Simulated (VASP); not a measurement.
# Eu3Si (Pm-3m) in VASP: further runs

The runs below take Eu3Si through single point, with PBE+U.

All numbers are computed with VASP 6.6.1; they aren't measurements. Logs are shortened: lines on timing, memory, paths and dates and some standing lists are left out, and cuts for length are marked.

### Step 1. The cell of the first run

It takes space group Pm-3m (No. 221, cubic). The conventional cell has a = 5.001 Å, b = 5.001 Å, c = 5.001 Å, α = 90.00°, β = 90.00°, γ = 90.00°. Within 4.6 Å of Eu (site symmetry 4/mmm) lie 8 Eu at 3.54 Å and 4 Si at 3.54 Å. Within 4.6 Å of Eu (site symmetry 4/mmm) lie 8 Eu at 3.54 Å and 4 Si at 3.54 Å. Within 4.6 Å of Si (site symmetry m-3m) lie 12 Eu at 3.54 Å.

### Step 2. Single point, PBE+U, collinear spin, antiferromagnetic start

Contents of INCAR:

```
  PREC = Accurate
  ENCUT = 520
  EDIFF = 1E-6
  ISMEAR = 0
  SIGMA = 0.05
  LREAL = F
  LASPH = T
  NELM = 150
  ALGO = Normal
  ISIF = 2
  LWAVE = F
  LCHARG = T
  ISPIN = 2
  MAGMOM = 7 7 7 -7 -7 -7 0 0
  LORBIT = 11
  LMAXMIX = 6
  LDAU = T
  LDAUTYPE = 2
  LDAUL = 3 -1
  LDAUU = 6 0
  LDAUJ = 0 0
  LDAUPRINT = 1
  GGA = PE
  LVHAR = T
  NBANDS = 69
  KPAR = 2
```

Contents of KPOINTS:

```
Automatic mesh
0
Gamma
  6 6 3
```

Contents of POSCAR:

```
Eu3Si
1.0
    5.0006216529      0.0000000000      0.0000000000
    0.0000000000      5.0006216529      0.0000000000
    0.0000000000      0.0000000000     10.0012433058
Eu Si
6 2
Direct
    0.0000000000      0.5000000000      0.2500000000
    0.5000000000      0.5000000000      0.0000000000
    0.5000000000      0.0000000000      0.2500000000
    0.0000000000      0.5000000000      0.7500000000
    0.5000000000      0.5000000000      0.5000000000
    0.5000000000      0.0000000000      0.7500000000
    0.0000000000      0.0000000000      0.0000000000
    0.0000000000      0.0000000000      0.5000000000
```

Potentials or basis: VASP PAW PBE potentials, release 64 (Eu, Si).

Command:

```console
> cat potpaw_PBE.64/Eu/POTCAR potpaw_PBE.64/Si/POTCAR > POTCAR
> mpirun -np 2 vasp_std > vasp.out
```

OUTCAR:

```text
PREC = Accurate
   ENCUT = 520
   EDIFF = 1E-6
   ISMEAR = 0
   LREAL = F
   LASPH = T
   NELM = 150
   ISIF = 2
   ISPIN = 2
   LORBIT = 11
   GGA = PE

 ion  position               nearest neighbor table
   1  0.000  0.500  0.250-   2 3.54   3 3.54   5 3.54   3 3.54   2 3.54   3 3.54   5 3.54   3 3.54

   2  0.500  0.500  0.000-   1 3.54   3 3.54   4 3.54   6 3.54   3 3.54   6 3.54   1 3.54   4 3.54

   3  0.500  0.000  0.250-   1 3.54   2 3.54   5 3.54   1 3.54   2 3.54   5 3.54   1 3.54   1 3.54

   4  0.000  0.500  0.750-   2 3.54   5 3.54   6 3.54   6 3.54   2 3.54   5 3.54   6 3.54   6 3.54

   5  0.500  0.500  0.500-   1 3.54   3 3.54   4 3.54   6 3.54   3 3.54   6 3.54   1 3.54   4 3.54

   6  0.500  0.000  0.750-   2 3.54   4 3.54   5 3.54   2 3.54   4 3.54   5 3.54   4 3.54   4 3.54

   7  0.000  0.000  0.000-
   8  0.000  0.000  0.500-

  LATTYP: Found a simple tetragonal cell.
 ALAT       =     5.0006216529
 C/A-ratio  =     2.0000000000

  Lattice vectors:

 A1 = (   5.0006216529,   0.0000000000,   0.0000000000)
 A2 = (   0.0000000000,   5.0006216529,   0.0000000000)
 A3 = (   0.0000000000,   0.0000000000,  10.0012433058)

Analysis of symmetry for initial positions (statically):
=====================================================================
 Subroutine PRICEL returns following result:

  LATTYP: Found a simple cubic cell.
 ALAT       =     5.0006216529
[... 12 lines left out ...]
 Subroutine GETGRP returns: Found 16 space group operations
 (whereof 16 operations were pure point group operations)
 out of a pool of 16 trial point group operations.

The static configuration has the point symmetry D_4h.

Analysis of symmetry for dynamics (positions and initial velocities):
=====================================================================
 Subroutine PRICEL returns following result:

  LATTYP: Found a simple cubic cell.
 ALAT       =     5.0006216529
[... 12 lines left out ...]
 Subroutine GETGRP returns: Found 16 space group operations
 (whereof 16 operations were pure point group operations)
 out of a pool of 16 trial point group operations.

The dynamic configuration has the point symmetry D_4h.

Analysis of structural, dynamic, and magnetic symmetry:
=====================================================================
 Subroutine PRICEL returns following result:

  LATTYP: Found a simple cubic cell.
 ALAT       =     5.0006216529
[... 412 lines left out ...]
  free energy    TOTEN  =       -76.34727314 eV

  energy without entropy =      -76.33765403  energy(sigma->0) =      -76.34246358

 E-fermi :   3.0964     XC(G=0):  -9.5541

 val. band max:        3.0936369208   @ k =   0.5000   0.1667   0.3333
 cond. band min:       3.1005663311   @ k =   0.5000   0.0000   0.3333
 fundamental gap:      0.0069294104
 Fermi energy:         3.0963546594

 spin component 1

 k-point     1 :       0.0000    0.0000    0.0000
  band No.  band energies     occupation
      1     -37.5328      1.00000
      2     -37.4646      1.00000
      3     -37.4356      1.00000
      4     -34.3661      1.00000
      5     -34.2807      1.00000
      6     -34.2454      1.00000
[... 1389 lines left out ...]
     66       6.0107      0.00000
     67       6.1433      0.00000
 Fermi energy:         3.0963546594

 spin component 2

 k-point     1 :       0.0000    0.0000    0.0000
  band No.  band energies     occupation
      1     -37.5328      1.00000
      2     -37.4646      1.00000
      3     -37.4356      1.00000
      4     -34.3661      1.00000
      5     -34.2807      1.00000
      6     -34.2454      1.00000
[... 1389 lines left out ...]
     66       6.0108      0.00000
     67       6.1433      0.00000
 [bands above 67 left out]

------------------------ aborting loop because EDIFF is reached ----------------------------------------

  FORCE on cell =-STRESS in cart. coord.  units (eV):
  Direction    XX          YY          ZZ          XY          YZ          ZX
  --------------------------------------------------------------------------------------
  -------------------------------------------------------------------------------------
  Total        0.0221882      0.0221882      0.5324168      0.0000000      0.0000000      0.0000000
  in kB        0.1421447      0.1421447      3.4108323      0.0000000      0.0000000      0.0000000
  external PRESSURE =       1.2317073 kB  Pullay stress =       0.0000000 kB

 VOLUME and BASIS-vectors are now :
 -----------------------------------------------------------------------------
  energy-cutoff  :      520.00
  volume of cell :      250.09
      direct lattice vectors                 reciprocal lattice vectors
     5.000621653  0.000000000  0.000000000     0.199975137  0.000000000  0.000000000
     0.000000000  5.000621653  0.000000000     0.000000000  0.199975137  0.000000000
     0.000000000  0.000000000 10.001243306     0.000000000  0.000000000  0.099987568

 POSITION                                       TOTAL-FORCE (eV/Angst)
 -----------------------------------------------------------------------------------
      0.00000      2.50031      2.50031        -0.000000      0.000000     -0.036808
      2.50031      2.50031      0.00000        -0.000000     -0.000000      0.074887
      2.50031      0.00000      2.50031        -0.000000      0.000000     -0.036808
      0.00000      2.50031      7.50093        -0.000000      0.000000     -0.036808
      2.50031      2.50031      5.00062         0.000000     -0.000000      0.074887
      2.50031      0.00000      7.50093        -0.000000      0.000000     -0.036808
      0.00000      0.00000      0.00000        -0.000000      0.000000     -0.001272
      0.00000      0.00000      5.00062        -0.000000      0.000000     -0.001272
 -----------------------------------------------------------------------------------
    total drift:                               -0.000000      0.000000     -0.000441

  FREE ENERGIE OF THE ION-ELECTRON SYSTEM (eV)
  ---------------------------------------------------
  free  energy   TOTEN  =       -76.3472731412 eV

  energy  without entropy=      -76.3376540273  energy(sigma->0) =      -76.34246358

 total charge

# of ion       s       p       d       f       tot
--------------------------------------------------
    1        2.068   5.744   0.308   6.805  14.924
    2        2.068   5.745   0.307   6.806  14.926
    3        2.068   5.744   0.308   6.805  14.924
    4        2.068   5.744   0.308   6.805  14.924
    5        2.068   5.745   0.307   6.806  14.926
    6        2.068   5.744   0.308   6.805  14.924
    7        0.771   0.786   0.000   0.000   1.557
    8        0.771   0.786   0.000   0.000   1.557
--------------------------------------------------
tot         13.950  36.037   1.845  40.832  92.663

 magnetization (x)

# of ion       s       p       d       f       tot
--------------------------------------------------
    1       -0.000  -0.105   0.099   6.799   6.792
    2        0.003  -0.109   0.100   6.799   6.793
    3       -0.000  -0.105   0.099   6.799   6.792
    4        0.000   0.105  -0.099  -6.799  -6.792
    5       -0.003   0.109  -0.100  -6.799  -6.793
    6        0.000   0.105  -0.099  -6.799  -6.792
    7       -0.004  -0.020   0.000   0.000  -0.024
    8        0.004   0.020   0.000   0.000   0.024
--------------------------------------------------
tot          0.000   0.000  -0.000   0.000   0.000
```

stdout:

```text
POSCAR found type information on POSCAR EuSi
 POSCAR found :  2 types and       8 ions
 scaLAPACK will be used
 LDA part: xc-table for (Slater+PW92), standard interpolation
 POSCAR, INCAR and KPOINTS ok, starting setup
 FFT: planning ... GRIDC
 FFT: planning ... GRID_SOFT
 FFT: planning ... GRID
 WAVECAR not read
 entering main loop
```

It took 31 min on 2 MPI ranks of Intel Xeon Platinum 8488C (Sapphire Rapids), shared host; peak memory 0.77 GiB.

What came out:

| Quantity | Value |
| --- | --- |
| Free energy | -76.3473 eV |
| Pressure | 0.1 GPa |
| Band gap on the k mesh | zero (filled and empty bands overlap) |
| Net moment | 0.00 μB per cell |
| Site moments | Eu +6.79, -6.79 (equal values listed once); Si -0.02, +0.02 μB |
| Valence electrons inside the program's atomic spheres | Eu 14.92, 14.93 (equal values listed once); Si 1.56 |

Eigenvalues of the final occupation matrices:
```tsv
site	spin	trace	eigenvalues
site 1 f	1	6.81	0.97 0.97 0.97 0.97 0.97 0.98 0.98
site 1 f	2	0.00	0.00 0.00 0.00 0.00 0.00 0.00 0.00
site 2 f	1	6.81	0.97 0.97 0.97 0.97 0.97 0.98 0.98
site 2 f	2	0.00	0.00 0.00 0.00 0.00 0.00 0.00 0.00
site 3 f	1	6.81	0.97 0.97 0.97 0.97 0.97 0.98 0.98
site 3 f	2	0.00	0.00 0.00 0.00 0.00 0.00 0.00 0.00
site 4 f	1	0.00	0.00 0.00 0.00 0.00 0.00 0.00 0.00
site 4 f	2	6.81	0.97 0.97 0.97 0.97 0.97 0.98 0.98
site 5 f	1	0.00	0.00 0.00 0.00 0.00 0.00 0.00 0.00
site 5 f	2	6.81	0.97 0.97 0.97 0.97 0.97 0.98 0.98
site 6 f	1	0.00	0.00 0.00 0.00 0.00 0.00 0.00 0.00
site 6 f	2	6.81	0.97 0.97 0.97 0.97 0.97 0.98 0.98
```

Caveat: the antiferromagnetic order is the one typed at the start, and another may lie lower; spin-orbit coupling is left out, which moves the levels of the heavy elements. The state reached can hang on the start; a lower one may exist.

### Step 3. Single point, PBE+U, collinear spin (33.45 Å³/atom)

Contents of INCAR:

```
SYSTEM = Eu3Si
  PREC = Accurate
  ENCUT = 520
  EDIFF = 1E-6
  ISMEAR = 0
  SIGMA = 0.05
  LREAL = .False.
  LASPH = .True.
  NELM = 150
  ALGO = Normal
  ISIF = 2
  LWAVE = .False.
  LCHARG = .False.
  ISPIN = 2
  MAGMOM = 7.81 7.81 7.81 -0.2
  LORBIT = 11
  LMAXMIX = 6
  LDAU = .True.
  LDAUTYPE = 2
  LDAUL = 3 -1
  LDAUU = 6 0
  LDAUJ = 0 0
  LDAUPRINT = 1
  GGA = PE
  NBANDS = 40
```

Contents of KPOINTS:

```
Automatic mesh
0
Gamma
  6 6 6
  0 0 0
```

Contents of POSCAR:

```
Eu3Si
1.0
    5.1146814411      0.0000000000      0.0000000000
    0.0000000000      5.1146814411      0.0000000000
    0.0000000000      0.0000000000      5.1146814411
Eu Si
3 1
Direct
    0.0000000000      0.5000000000      0.5000000000
    0.5000000000      0.5000000000      0.0000000000
    0.5000000000      0.0000000000      0.5000000000
    0.0000000000      0.0000000000      0.0000000000
```

Potentials or basis: VASP PAW PBE potentials, release 64 (Eu, Si).

Command:

```console
> cat potpaw_PBE.64/Eu/POTCAR potpaw_PBE.64/Si/POTCAR > POTCAR
> mpirun -np 1 vasp_std > vasp.out
```

Wall time 11 min (1 thread of Intel Xeon (Emerald Rapids), shared host); peak memory 0.4 GiB.

It converged, with:

```
Free energy                                           : -38.1818 eV
Pressure                                              : -1.6 GPa
Net moment                                            : 21.66 μB per cell
Site moments                                          : Eu +6.80; Si -0.09 μB
Valence electrons inside the program's atomic spheres : Eu 14.90; Si 1.54
```

Levels at points of the mesh, in eV from the Fermi level:
Spin up:
```csv
k point,band 35,band 36,band 37,band 38,band 39,band 40
"(0.00, 0.00, 0.00)",-1.65,-0.52,-0.52,-0.10,-0.10,-0.10
"(0.50, 0.00, 0.00)",-1.66,-1.05,-0.77,-0.77,0.45,0.94
"(0.50, 0.50, 0.00)",-1.67,-1.65,-1.01,-0.63,0.75,0.77
"(0.50, 0.50, 0.50)",-1.22,-1.22,-1.22,-0.69,-0.69,-0.69
```
Spin down:
| k point | band 14 | band 15 | band 16 | band 17 | band 18 | band 19 | band 20 | band 21 |
| --- | --- | --- | --- | --- | --- | --- | --- | --- |
| (0.00, 0.00, 0.00) | -2.03 | 0.11 | 0.11 | 0.11 | 0.16 | 0.16 | 0.83 | 0.83 |
| (0.50, 0.00, 0.00) | -2.67 | -0.65 | -0.65 | -0.45 | 1.41 | 1.59 | 1.95 | 2.63 |
| (0.50, 0.50, 0.00) | -1.77 | -1.77 | -1.00 | 0.29 | 1.55 | 1.55 | 1.91 | 2.74 |
| (0.50, 0.50, 0.50) | -0.63 | -0.63 | -0.63 | -0.30 | -0.30 | -0.30 | 2.46 | 3.21 |

Eigenvalues of the final occupation matrices:
| site | spin | trace | eigenvalues |
| --- | --- | --- | --- |
| site 1 f | 1 | 6.82 | 0.97 0.97 0.97 0.97 0.98 0.98 0.98 |
| site 1 f | 2 | 0.00 | 0.00 0.00 0.00 0.00 0.00 0.00 0.00 |
| site 2 f | 1 | 6.82 | 0.97 0.97 0.97 0.97 0.98 0.98 0.98 |
| site 2 f | 2 | 0.00 | 0.00 0.00 0.00 0.00 0.00 0.00 0.00 |
| site 3 f | 1 | 6.82 | 0.97 0.97 0.97 0.97 0.98 0.98 0.98 |
| site 3 f | 2 | 0.00 | 0.00 0.00 0.00 0.00 0.00 0.00 0.00 |

Caveat: the highest band isn't always empty, so the run may have too few bands; spin-orbit coupling is left out, which moves the levels of the heavy elements.

### Step 4. Single point, PBE+U, collinear spin (34.39 Å³/atom)

Contents of INCAR:

```
SYSTEM = Eu3Si
PREC     = Accurate       ! precision mode
ENCUT    = 520            ! plane-wave cutoff, eV
EDIFF    = 1E-7           ! SCF threshold, eV
ISMEAR   = 0              ! smearing method
SIGMA    = 0.05           ! smearing width, eV
LREAL    = .False.        ! projectors in reciprocal space
LASPH    = .True.         ! aspherical terms in the spheres
NELM     = 150            ! most SCF steps
ALGO     = Normal         ! electronic algorithm
ISIF     = 2              ! what is computed and relaxed
LWAVE    = .False.        ! write WAVECAR
LCHARG   = .False.        ! write CHGCAR
ISPIN    = 2              ! spin polarisation
MAGMOM   = 7.81 7.81 7.81 -0.2 ! initial moments
LORBIT   = 11             ! projections on sites
LMAXMIX  = 6              ! l up to which the mixer works
LDAU     = .True.         ! DFT+U
LDAUTYPE = 2            
LDAUL    = 3 -1           ! shell
LDAUU    = 6 0            ! U, eV
LDAUJ    = 0 0          
LDAUPRINT= 1            
GGA      = PE             ! functional
NBANDS   = 40             ! bands
```

KPOINTS is that of step 3.

Contents of POSCAR:

```
Eu3Si
1.0
    5.1620422972      0.0000000000      0.0000000000
    0.0000000000      5.1620422972      0.0000000000
    0.0000000000      0.0000000000      5.1620422972
Eu Si
3 1
Direct
    0.0000000000      0.5000000000      0.5000000000
    0.5000000000      0.5000000000      0.0000000000
    0.5000000000      0.0000000000      0.5000000000
    0.0000000000      0.0000000000      0.0000000000
```

Command:

```console
> cat potpaw_PBE.64/Eu/POTCAR potpaw_PBE.64/Si/POTCAR > POTCAR
> mpirun -np 1 vasp_std > vasp.out
```

It took 15 min on 1 thread of Intel Xeon (Emerald Rapids), shared host; peak memory 0.41 GiB.

It converged, with:

- Free energy: -38.1408 eV
- Pressure: -2.1 GPa
- Net moment: 21.64 μB per cell
- Site moments: Eu +6.80; Si -0.09 μB
- Valence electrons inside the program's atomic spheres: Eu 14.89; Si 1.53

Levels at points of the mesh, in eV from the Fermi level:
Spin up:
```csv
k point,band 34,band 35,band 36,band 37,band 38,band 39,band 40
"(0.00, 0.00, 0.00)",-1.68,-1.68,-0.48,-0.48,-0.05,-0.05,-0.05
"(0.50, 0.00, 0.00)",-1.72,-1.69,-1.02,-0.75,-0.75,0.48,0.94
"(0.50, 0.50, 0.00)",-1.70,-1.70,-1.67,-0.98,-0.69,0.76,0.76
"(0.50, 0.50, 0.50)",-1.65,-1.20,-1.20,-1.20,-0.70,-0.70,-0.70
```
Spin down:
```tsv
k point	band 13	band 14	band 15	band 16	band 17	band 18	band 19	band 20	band 21	band 22
(0.00, 0.00, 0.00)	-6.83	-2.02	0.09	0.09	0.09	0.19	0.19	0.86	0.86	0.86
(0.50, 0.00, 0.00)	-6.32	-2.64	-0.62	-0.62	-0.44	1.42	1.58	1.81	2.57	2.57
(0.50, 0.50, 0.00)	-6.17	-1.75	-1.75	-0.95	0.20	1.54	1.54	1.87	2.69	2.69
(0.50, 0.50, 0.50)	-6.34	-0.64	-0.64	-0.64	-0.30	-0.30	-0.30	2.32	3.18	3.18
```

Eigenvalues of the final occupation matrices:
```tsv
site	spin	trace	eigenvalues
site 1 f	1	6.82	0.97 0.97 0.97 0.97 0.98 0.98 0.98
site 1 f	2	0.00	0.00 0.00 0.00 0.00 0.00 0.00 0.00
site 2 f	1	6.82	0.97 0.97 0.97 0.97 0.98 0.98 0.98
site 2 f	2	0.00	0.00 0.00 0.00 0.00 0.00 0.00 0.00
site 3 f	1	6.82	0.97 0.97 0.97 0.97 0.98 0.98 0.98
site 3 f	2	0.00	0.00 0.00 0.00 0.00 0.00 0.00 0.00
```

Caveat: the highest band isn't always empty, so the run may have too few bands; spin-orbit coupling is left out, which moves the levels of the heavy elements.

### Step 5. Overview

```tsv
spin	cell	k mesh	pressure (GPa)	moment (μB)
collinear, antiferromagnetic start	a = 5.001, b = 5.001, c = 10.001 Å, 8 atoms, atomic positions A	6 × 6 × 3	0.1	0.00
collinear	a = 5.115 Å, 4 atoms, atomic positions B	6 × 6 × 6	-1.6	21.66
collinear	a = 5.162 Å, 4 atoms, atomic positions B	6 × 6 × 6	-2.1	21.64
```

Alike in all rows: task single point; level PBE+U; potentials or basis VASP PAW PBE potentials, release 64 (Eu, Si); Eu f U = 6.0 eV; cutoff (eV) 520; smearing gaussian 0.05 eV.

Caveats: spin-orbit coupling is left out, which moves the levels of the heavy elements; the highest band isn't always empty, so the run may have too few bands (at least some runs); the antiferromagnetic order is the one typed at the start, and another may lie lower (at least some runs).

Absolute energies hang on the potentials; compare differences alone.

The «fundamental gap» in VASP's log is the distance between the sampled levels on either side of the Fermi energy, which even a metal has on a finite mesh.

Follow-up:

There is a warning in the output of some of the VASP runs behind these results:

```
Your highest band is occupied at some k-points! Unless you are
performing a calculation for an insulator or semiconductor, without
unoccupied bands, you have included TOO FEW BANDS!! Please increase
the parameter NBANDS in file INCAR to ensure that the highest band
is unoccupied at all k-points. It is always recommended to include
a few unoccupied bands to accelerate the convergence of
molecular-dynamics runs (even for insulators or semiconductors),
since the presence of unoccupied bands improves wavefunction
prediction and helps to suppress 'band-crossings'.
```

With so few bands the highest one wasn't always empty. A run without an empty band can't tell whether further states should be occupied, and if they should, its results are off.

Each run in the table below was done again with the change shown and all else as before. The warning no longer appears. No other runs are compared here.

| run | change | quantity | first run | second run |
| --- | --- | --- | --- | --- |
| Eu3Si, PBE+U, 6×6×6 mesh, input cell of 33.45 Å³ per atom | NBANDS 40 → 56 | pressure (GPa) | -1.57 | -1.57 |
| Eu3Si, PBE+U, 6×6×6 mesh, input cell of 34.39 Å³ per atom | NBANDS 40 → 56 | pressure (GPa) | -2.07 | -2.07 |

The values in the table hardly move, which could only be known by checking.

All runs used VASP 6.6.1, the later ones in a build with local bug fixes. The second runs took 292 s to 8.2 min each on one core of an Intel Xeon, on a shared host.
